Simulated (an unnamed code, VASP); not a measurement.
## Two plane-wave programs on MgBeS3

```
CELL_PARAMETERS angstrom
3.73801 0.00000 0.00000
-1.86900 3.23721 0.00000
0.00000 0.00000 15.04338
ATOMIC_POSITIONS crystal
Mg 0.33333 0.66667 0.84057
Mg 0.66667 0.33333 0.15943
Be 0.33333 0.66667 0.37854
Be 0.66667 0.33333 0.62146
S 0.00000 0.00000 0.06872
S 0.00000 0.00000 0.93128
S 0.33333 0.66667 0.24835
S 0.66667 0.33333 0.75165
S 0.00000 0.00000 0.42431
S 0.00000 0.00000 0.57569
```

Alike in both runs: functional PBE; k mesh 5 × 5 × 1; occupations gaussian, width 0.2 eV; no spin polarisation.

The unnamed code relaxed the structure, and its values are those at the end. VASP's run is a single point on that final structure, the one shown.

|  | VASP | unnamed code |
| --- | --- | --- |
| version | VASP 6.6.1 | unnamed code |
| potentials or method | VASP PAW PBE potentials, release 64 (Mg_sv, Be, S), cutoff 600 eV | scalar-relativistic, plane waves, PAW |
| valence electrons in the cell | 60 | 60 |

The unnamed code gave:

* gap on the k mesh at the Fermi level (eV): 0.10
* least direct gap on the mesh (eV): 0.10
* rms of the force components (eV/Å): 0.015

Problem. Estimate VASP's values.

Solution. gap on the k mesh at the Fermi level (eV): 0.10; least direct gap on the mesh (eV): 0.10; rms of the force components (eV/Å): 0.038.

With one functional, cell and mesh, what is left measures potentials, basis and numerics.

Noted on VASP's run: the cutoff is short for stress, so the pressure is rough.

A second look at the settings:

There is a fault in the input of the VASP run above. ENCUT = 600 eV leaves little margin over the default cutoff (ENMAX) of the Mg_sv potential. An incomplete basis shows most in the stress, where it acts as a false pressure (Pulay stress), and so also in a relaxed cell. The usual choice for stresses is about 1.3 times the largest ENMAX.

So the calculation was run again with this line in the INCAR, and nothing else changed:

```
ENCUT = 650
```

|  | first run | second run |
| --- | --- | --- |
| pressure (GPa) | -0.11 | -0.17 |
| gap on the k mesh (eV) | 0.10 | 0.10 |
| largest force on an atom (eV/Å) | 0.110 | 0.109 |

Here the changes are small in absolute terms, which could only be known by checking.

Both runs used VASP 6.6.1, the later one in a build with local bug fixes that don't change this comparison.

Launch commands:

- VASP: `mpirun -np 1 vasp_std > vasp.out`
- unnamed code: `dft run input.yaml --threads 1 --pin off --max-ram 2560MiB --backend cpu --events-out ev --progress --plain --runs-dir out`
